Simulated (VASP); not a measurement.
# GaAs: formation energy of C on the As site, part 2 of 7

How easily does C on the As site form in GaAs? The host is relaxed first, then a supercell is run with and without the defect. The start is a cell from a database of measured crystal structures.

VASP 6.6.1, plane waves and PAW; the level of theory is named at each step.

So far. Step 2 (Relaxing the host crystal): The run ended after 3 ionic steps, 0.002 eV below its first step, once forces and stress met EDIFFG = -0.02. The relaxed cell has a = 5.682 Å (conventional setting).

## 3. Screening in the host

Level of this step: PBEsol; plane waves and PAW (As, Ga) (VASP).

Charged cells interact with their images through the host's screening, so the correction needs its dielectric constant.

Contents of INCAR:

```
SYSTEM = GaAs
PREC = Accurate
ENCUT = 400
EDIFF = 1E-08
NELM = 120
ISMEAR = 0
SIGMA = 0.05
LREAL = .FALSE.
ALGO = Normal
GGA = PS
NBANDS = 10
LWAVE = .FALSE.
LCHARG = .FALSE.
KPAR = 8
LEPSILON = .TRUE.
IBRION = 8
NSW = 1
```

Contents of POSCAR:

```
GaAs
1.0
    0.0000000000      2.8411255165      2.8411255165
    2.8411255165      0.0000000000      2.8411255165
    2.8411255165      2.8411255165      0.0000000000
As Ga
1 1
Direct
    0.7500000000      0.7500000000      0.7500000000
    0.0000000000      0.0000000000      0.0000000000
```

Contents of KPOINTS:

```
Automatic mesh
0
Gamma
7 7 7
0 0 0
```

PAW data sets: As and Ga (PBE family, release 64).

Run with:

```console
> mpirun -np 8 vasp_std
```

Output:

```text
[banner, memory and clock lines left out]
running    8 mpi-ranks, on    1 nodes
 distrk:  each k-point on    1 cores,    8 groups
 distr:  one band on    1 cores,    1 groups

 POSCAR found type information on POSCAR AsGa
 POSCAR found :  2 types and       2 ions
 [... a notice as in an earlier step ...]

 [... a notice as in an earlier step ...]

 LDA part: xc-table for (Slater+PW92), standard interpolation
 POSCAR, INCAR and KPOINTS ok, starting setup
 FFT: planning ... GRIDC
 FFT: planning ... GRID_SOFT
 FFT: planning ... GRID
 WAVECAR not read
 entering main loop
       N       E                     dE             d eps       ncg     rms          rms(c)
DAV:   1     0.139497427592E+02    0.13950E+02   -0.29701E+03   400   0.557E+02
DAV:   2    -0.850468299796E+01   -0.22454E+02   -0.21709E+02   542   0.889E+01
DAV:   3    -0.926165436559E+01   -0.75697E+00   -0.75649E+00   482   0.171E+01
DAV:   4    -0.926489660137E+01   -0.32422E-02   -0.32420E-02   466   0.125E+00
DAV:   5    -0.926490776933E+01   -0.11168E-04   -0.11168E-04   474   0.767E-02    0.385E+00
DAV:   6    -0.911020254567E+01    0.15471E+00   -0.22530E-01   426   0.185E+00    0.225E+00
DAV:   7    -0.906740177389E+01    0.42801E-01   -0.12108E-01   448   0.153E+00    0.554E-01
DAV:   8    -0.906540219433E+01    0.19996E-02   -0.98451E-03   426   0.483E-01    0.897E-02
DAV:   9    -0.906551612926E+01   -0.11393E-03   -0.48618E-04   470   0.134E-01    0.510E-02
DAV:  10    -0.906555112708E+01   -0.34998E-04   -0.41864E-05   464   0.403E-02    0.784E-03
DAV:  11    -0.906555388069E+01   -0.27536E-05   -0.88764E-06   468   0.145E-02    0.646E-03
DAV:  12    -0.906555374932E+01    0.13138E-06   -0.13987E-06   442   0.551E-03    0.584E-04
DAV:  13    -0.906555376058E+01   -0.11264E-07   -0.13849E-07   444   0.206E-03    0.854E-04
DAV:  14    -0.906555376689E+01   -0.63084E-08   -0.20579E-08   454   0.639E-04
   1 F= -.90655538E+01 E0= -.90655538E+01  d E =-.420611E-10
 Linear response reoptimize wavefunctions to high precision
DAV:   1    -0.906555375837E+01    0.85162E-08   -0.12667E-09   420   0.195E-04
DAV:   2    -0.906555375837E+01   -0.85265E-12   -0.17428E-11   248   0.276E-05
 Linear response G [H, r] |phi>, progress :
  Direction:   1
       N       E                     dE             d eps       ncg     rms
RMM:   1    -0.482262006229E+02   -0.48226E+02    0.79305E+00  1022   0.458E+01
RMM:   2    -0.416451170104E+02    0.65811E+01   -0.46939E+00   661   0.123E+01
RMM:   3    -0.416590053840E+02   -0.13888E-01   -0.65805E-02   697   0.141E+00
RMM:   4    -0.416598085662E+02   -0.80318E-03   -0.13905E-04   718   0.177E-01
RMM:   5    -0.416598959015E+02   -0.87335E-04    0.15341E-04   708   0.263E-02
RMM:   6    -0.416599008592E+02   -0.49577E-05    0.13365E-04   724   0.537E-03
RMM:   7    -0.416599016141E+02   -0.75489E-06    0.12745E-04   658   0.164E-03
RMM:   8    -0.416599014507E+02    0.16340E-06    0.13590E-04   576   0.102E-03
RMM:   9    -0.416599015333E+02   -0.82663E-07    0.16250E-04   506   0.901E-04
RMM:  10    -0.416599018938E+02   -0.36050E-06    0.28572E-04   417   0.884E-04
RMM:  11    -0.416599041371E+02   -0.22433E-05    0.78011E-04   382   0.886E-04
RMM:  12    -0.416599063231E+02   -0.21860E-05   -0.63899E-05   357   0.882E-04
 Linear response G [H, r] |phi>, progress :
  Direction:   2
       N       E                     dE             d eps       ncg     rms
RMM:   1    -0.492672704084E+02   -0.49267E+02   -0.33487E+01  1014   0.444E+01
RMM:   2    -0.430767511598E+02    0.61905E+01   -0.42780E+00   660   0.117E+01
RMM:   3    -0.430950937426E+02   -0.18343E-01   -0.61436E-02   699   0.132E+00
RMM:   4    -0.430955133791E+02   -0.41964E-03   -0.47725E-04   727   0.166E-01
RMM:   5    -0.430955828529E+02   -0.69474E-04   -0.11185E-04   713   0.257E-02
RMM:   6    -0.430955859198E+02   -0.30669E-05   -0.11377E-04   732   0.530E-03
RMM:   7    -0.430955864556E+02   -0.53586E-06   -0.11779E-04   661   0.169E-03
RMM:   8    -0.430955866388E+02   -0.18317E-06   -0.12283E-04   581   0.109E-03
RMM:   9    -0.430955870842E+02   -0.44536E-06   -0.13571E-04   524   0.966E-04
RMM:  10    -0.430955890309E+02   -0.19467E-05   -0.18621E-04   445   0.948E-04
RMM:  11    -0.430955788674E+02    0.10163E-04   -0.29308E-05   404   0.947E-04
RMM:  12    -0.430955800375E+02   -0.11701E-05    0.29220E-04   348   0.947E-04
 Linear response G [H, r] |phi>, progress :
  Direction:   3
       N       E                     dE             d eps       ncg     rms
RMM:   1    -0.229977740621E+02   -0.22998E+02    0.18322E+02   945   0.416E+01
RMM:   2    -0.248611630919E+02   -0.18634E+01   -0.30672E+00   653   0.995E+00
RMM:   3    -0.248736194185E+02   -0.12456E-01   -0.64929E-02   672   0.127E+00
RMM:   4    -0.248743208651E+02   -0.70145E-03   -0.11559E-03   712   0.176E-01
RMM:   5    -0.248743413892E+02   -0.20524E-04   -0.28923E-05   708   0.269E-02
RMM:   6    -0.248743422448E+02   -0.85560E-06   -0.15167E-06   694   0.522E-03
RMM:   7    -0.248743422826E+02   -0.37831E-07    0.13418E-07   637   0.127E-03
RMM:   8    -0.248743422849E+02   -0.23153E-08   -0.24259E-07   561   0.619E-04
RMM:   9    -0.248743422846E+02    0.25521E-09   -0.75934E-07   498   0.497E-04
RMM:  10    -0.248743422853E+02   -0.64038E-09   -0.16030E-06   432   0.479E-04
RMM:  11    -0.248743422867E+02   -0.13874E-08   -0.43694E-06   365   0.474E-04
RMM:  12    -0.248743422904E+02   -0.36935E-08   -0.36554E-06   326   0.476E-04
 Linear response to external field (no local field effect), progress :
  Direction:   1
       N       E                     dE             d eps       ncg     rms          rms(c)
RMM:   1    -0.518892678980E+01   -0.51889E+01   -0.39977E+01   909   0.398E+00
RMM:   2    -0.832694719991E+01   -0.31380E+01    0.14277E-03   672   0.792E-01
RMM:   3    -0.833378428927E+01   -0.68371E-02   -0.56579E-05   684   0.605E-02
RMM:   4    -0.833382472808E+01   -0.40439E-04   -0.60014E-07   692   0.551E-03
RMM:   5    -0.833382483469E+01   -0.10661E-06    0.36264E-07   677   0.588E-04
RMM:   6    -0.833382486934E+01   -0.34642E-07   -0.32586E-08   537   0.128E-04
RMM:   7    -0.833382483265E+01    0.36688E-07    0.35149E-08   458   0.950E-05
RMM:   8    -0.833382483266E+01   -0.98623E-11    0.35066E-08   416   0.949E-05
 change of polarisation eV/A/(eV/A) component  1 :    16.668     2.855     0.944
 dielectric tensor                  component  1 :    66.757    11.264     3.726
 Linear response to external field (no local field effect), progress :
  Direction:   2
       N       E                     dE             d eps       ncg     rms          rms(c)
RMM:   1    -0.538817709513E+01   -0.53882E+01   -0.41713E+01   924   0.408E+00
[...]
RMM:   4    -0.837891704811E+01   -0.40306E-04   -0.20235E-07   695   0.566E-03
RMM:   5    -0.837891723612E+01   -0.18800E-06    0.19448E-07   682   0.589E-04
RMM:   6    -0.837891725959E+01   -0.23472E-07    0.64171E-08   545   0.125E-04
RMM:   7    -0.837891726497E+01   -0.53784E-08    0.41922E-07   461   0.918E-05
RMM:   8    -0.837891725596E+01    0.90037E-08   -0.48979E-08   429   0.914E-05
 change of polarisation eV/A/(eV/A) component  2 :     2.855    16.758    -1.010
 dielectric tensor                  component  2 :    11.264    67.112    -3.984
 Linear response to external field (no local field effect), progress :
  Direction:   3
       N       E                     dE             d eps       ncg     rms          rms(c)
RMM:   1    -0.384988676545E+01   -0.38499E+01   -0.32075E+01   892   0.277E+00
RMM:   2    -0.710487917585E+01   -0.32550E+01    0.23100E-02   658   0.490E-01
RMM:   3    -0.711176596387E+01   -0.68868E-02    0.85497E-05   666   0.378E-02
RMM:   4    -0.711180627718E+01   -0.40313E-04   -0.31794E-07   680   0.367E-03
RMM:   5    -0.711180631497E+01   -0.37788E-07    0.20851E-07   646   0.424E-04
RMM:   6    -0.711180633220E+01   -0.17227E-07    0.90673E-08   524   0.738E-05
RMM:   7    -0.711180635967E+01   -0.27472E-07    0.59293E-10   408   0.444E-05
RMM:   8    -0.711180635966E+01    0.12066E-10   -0.10079E-09   365   0.442E-05
 change of polarisation eV/A/(eV/A) component  3 :     0.945    -1.010    14.224
 dielectric tensor                  component  3 :     3.729    -3.986    57.114
 Linear response to external field, progress :
  Direction:   1
       N       E                     dE             d eps       ncg     rms          rms(c)
RMM:   1    -0.480212495758E+01   -0.48021E+01   -0.37853E+01  2872   0.360E+00
RMM:   2    -0.793369346705E+01   -0.31316E+01    0.17421E-02  2128   0.708E-01    0.273E+00
RMM:   3    -0.789633975868E+01    0.37354E-01   -0.18273E-02  2143   0.870E-01    0.157E+00
RMM:   4    -0.803525322290E+01   -0.13891E+00   -0.36932E-02  2094   0.124E+00    0.128E-01
RMM:   5    -0.804803592361E+01   -0.12783E-01   -0.74275E-04  2182   0.164E-01    0.236E-02
RMM:   6    -0.805055994702E+01   -0.25240E-02   -0.14195E-05  2192   0.235E-02    0.937E-03
RMM:   7    -0.805163086806E+01   -0.10709E-02   -0.52948E-06  2180   0.137E-02    0.181E-03
RMM:   8    -0.805169855614E+01   -0.67688E-04   -0.29603E-06  2229   0.250E-03    0.202E-04
RMM:   9    -0.805167749470E+01    0.21061E-04   -0.62411E-06  2269   0.308E-04    0.130E-04
RMM:  10    -0.805167798385E+01   -0.48916E-06    0.15357E-06  1988   0.253E-04    0.148E-05
RMM:  11    -0.805167623010E+01    0.17538E-05   -0.93391E-09  1400   0.865E-05    0.633E-06
 change of polarisation eV/A/(eV/A) component  1 :    15.647     1.612     0.478
 dielectric tensor                  component  1 :    62.731     6.358     1.886
 Linear response to external field, progress :
  Direction:   2
       N       E                     dE             d eps       ncg     rms          rms(c)
RMM:   1    -0.498473068425E+01   -0.49847E+01   -0.39679E+01  2871   0.359E+00
RMM:   2    -0.793407061662E+01   -0.29493E+01    0.15670E-02  2126   0.703E-01    0.273E+00
RMM:   3    -0.789633969068E+01    0.37731E-01   -0.18252E-02  2140   0.870E-01    0.157E+00
RMM:   4    -0.803525850238E+01   -0.13892E+00   -0.36928E-02  2095   0.124E+00    0.128E-01
RMM:   5    -0.804805695722E+01   -0.12798E-01   -0.74237E-04  2182   0.164E-01    0.235E-02
RMM:   6    -0.805055497030E+01   -0.24980E-02   -0.13335E-05  2193   0.233E-02    0.940E-03
RMM:   7    -0.805163249072E+01   -0.10775E-02   -0.38770E-06  2183   0.138E-02    0.181E-03
RMM:   8    -0.805170019897E+01   -0.67708E-04    0.21802E-06  2234   0.250E-03    0.207E-04
RMM:   9    -0.805167888037E+01    0.21319E-04    0.70411E-06  2266   0.315E-04    0.131E-04
RMM:  10    -0.805167963660E+01   -0.75622E-06    0.19711E-06  1997   0.252E-04    0.155E-05
RMM:  11    -0.805167782035E+01    0.18162E-05   -0.66256E-09  1393   0.863E-05    0.620E-06
 change of polarisation eV/A/(eV/A) component  2 :     1.608    15.647     0.437
 dielectric tensor                  component  2 :     6.342    62.731     1.723
 Linear response to external field, progress :
  Direction:   3
       N       E                     dE             d eps       ncg     rms          rms(c)
RMM:   1    -0.465268070040E+01   -0.46527E+01   -0.36358E+01  2869   0.361E+00
RMM:   2    -0.793331516569E+01   -0.32806E+01    0.20440E-02  2128   0.711E-01    0.273E+00
RMM:   3    -0.789633934146E+01    0.36976E-01   -0.18285E-02  2143   0.870E-01    0.157E+00
RMM:   4    -0.803525239204E+01   -0.13891E+00   -0.36933E-02  2094   0.124E+00    0.128E-01
RMM:   5    -0.804804216816E+01   -0.12790E-01   -0.74245E-04  2182   0.164E-01    0.236E-02
RMM:   6    -0.805055986386E+01   -0.25177E-02   -0.13880E-05  2192   0.235E-02    0.938E-03
RMM:   7    -0.805163190224E+01   -0.10720E-02   -0.41823E-06  2186   0.137E-02    0.181E-03
RMM:   8    -0.805169956899E+01   -0.67667E-04    0.90560E-07  2233   0.250E-03    0.203E-04
RMM:   9    -0.805167850108E+01    0.21068E-04    0.31573E-06  2266   0.309E-04    0.130E-04
RMM:  10    -0.805167904050E+01   -0.53942E-06    0.30564E-06  1997   0.253E-04    0.149E-05
RMM:  11    -0.805167727947E+01    0.17610E-05   -0.87525E-09  1377   0.865E-05    0.631E-06
 change of polarisation eV/A/(eV/A) component  3 :     1.283     0.807    15.647
 dielectric tensor                  component  3 :     5.061     3.183    62.731
 Linear response DOF=           2
 Linear response progress:
  Degree of freedom:   1/  2
       N       E                     dE             d eps       ncg     rms          rms(c)
RMM:   1    -0.431668032737E-01   -0.43167E-01    0.70018E-02  2886   0.112E+00
RMM:   2    -0.434235772340E-01   -0.25677E-03   -0.94803E-04  2052   0.197E-01    0.812E-02
RMM:   3    -0.434579607049E-01   -0.34383E-04   -0.13905E-04  2169   0.347E-02    0.468E-02
RMM:   4    -0.436318580493E-01   -0.17390E-03   -0.11419E-04  2106   0.343E-02    0.424E-03
RMM:   5    -0.436205584026E-01    0.11300E-04   -0.96783E-06  2235   0.368E-03    0.131E-03
RMM:   6    -0.436133577183E-01    0.72007E-05    0.77264E-07  2226   0.716E-04    0.347E-04
RMM:   7    -0.436131656334E-01    0.19208E-06    0.28451E-07  2189   0.454E-04    0.757E-05
RMM:   8    -0.436134884218E-01   -0.32279E-06   -0.71598E-08  2291   0.802E-05    0.261E-05
RMM:   9    -0.436133534204E-01    0.13500E-06    0.50433E-09  2263   0.550E-05    0.341E-06
RMM:  10    -0.436133823151E-01   -0.28895E-07    0.86781E-09  2192   0.263E-05    0.156E-06
RMM:  11    -0.436133894912E-01   -0.71761E-08    0.65604E-10  2078   0.238E-05    0.225E-07
 first order change of Fermi-energy   0.27154E-03
 force on displaced ion       1 direction 1 :  -9.410   0.000   0.000
 Born effective charge ion    1 direction 1 :  -2.865   0.000   0.000
 Linear response progress:
  Degree of freedom:   2/  2
       N       E                     dE             d eps       ncg     rms          rms(c)
RMM:   1    -0.101741095888E-01   -0.10174E-01    0.59716E-03  2662   0.644E-01
RMM:   2    -0.963830336451E-02    0.53581E-03   -0.53090E-04  2047   0.136E-01    0.583E-02
RMM:   3    -0.946762898237E-02    0.17067E-03    0.37358E-05  2129   0.231E-02    0.340E-02
RMM:   4    -0.931708655581E-02    0.15054E-03   -0.19703E-06  2050   0.279E-02    0.348E-03
RMM:   5    -0.932268133840E-02   -0.55948E-05   -0.75346E-06  2195   0.420E-03    0.719E-04
RMM:   6    -0.932193218596E-02    0.74915E-06   -0.12211E-06  2197   0.698E-04    0.219E-04
RMM:   7    -0.932180785940E-02    0.12433E-06    0.15092E-07  2194   0.287E-04    0.434E-05
RMM:   8    -0.932175215121E-02    0.55708E-07   -0.66865E-08  2264   0.592E-05    0.217E-05
RMM:   9    -0.932169560091E-02    0.56550E-07   -0.53569E-08  2240   0.405E-05    0.559E-06
RMM:  10    -0.932169560906E-02   -0.81503E-11    0.13813E-08  2305   0.198E-05    0.521E-07
 first order change of Fermi-energy  -0.22483E-04
 force on displaced ion       2 direction 1 :  -9.414   0.000   0.000
 Born effective charge ion    2 direction 1 :   2.191   0.000   0.000
 Born effective charges drift removed
 Linear response finished
```

The job ended after 81 s (8 MPI ranks of AMD EPYC 7R43, shared host; peak memory 1.7 GiB).

## Going back: too coarse a k mesh for the dielectric tensor

The dielectric tensor of the dielectric run in step 3 comes from a 7×7×7 mesh. It converges far more slowly with the k mesh than the energy does, because the transitions with the least energy weigh most and often lie in a small part of the zone. VASP doesn't warn of that, so only denser meshes can show it.

The rerun has a denser mesh (without the modes, to save time). Changes to INCAR:

```diff
-KPAR = 8
-IBRION = 8
-NSW = 1
```

KPOINTS:

```
Automatic mesh
0
Gamma
56 56 56
0 0 0
```

VASP rounds the bands to 16 for these ranks. Before and after:

| run | k mesh | ε∞ xx | wall time |
| --- | --- | --- | --- |
| first run | 7×7×7 | 62.731 | 81 s |
| the same again | 7×7×7 | 62.731 | 18 s (on 32 ranks) |
| test | 11×11×11 | 25.803 | 26 s (on 32 ranks) |
| test | 14×14×14 | 19.427 | 42 s (on 32 ranks) |
| test | 21×21×21 | 15.433 | 2 min (on 32 ranks) |
| test | 28×28×28 | 14.570 | 4.9 min (on 32 ranks) |
| test | 42×42×42 | 14.206 | 33 min |
| rerun | 56×56×56 | 14.147 | 85 min |

The last step of the series changes these results by at most 0.060 in ε∞, which is about how well the rerun is converged in this setting. The first run was on 8 MPI ranks of AMD EPYC 7R43 (Zen 3), shared host. The new runs used another build of VASP 6.6.1, and the rerun was on 8 MPI ranks of AMD EPYC (Zen 3) in a virtual machine, shared host.

ε∞ xx goes from 62.731 to 14.147 (-77.4 %). The new values replace the first ones. The other numbers above are still those of the first settings.

(Continued in part 3 of 7.)

[Lines on the potential files, build, host, timing and source positions are cut from VASP's logs without a mark.]

[Logs are printed without paths, hosts, clocks, repeated set-up lines and the standing remarks that a program may print on its own settings, such as how far it seeks lower states.]

[Hosts, paths, dates, database ids (printed as entryN), source tags and the programs' standing remarks are cut or masked in the printed files.]

[In band tables of VASP the shares of atoms and orbitals are scaled to a sum of 1 inside the atoms' spheres.]

[Runs that stopped without an error message from VASP are left out.]
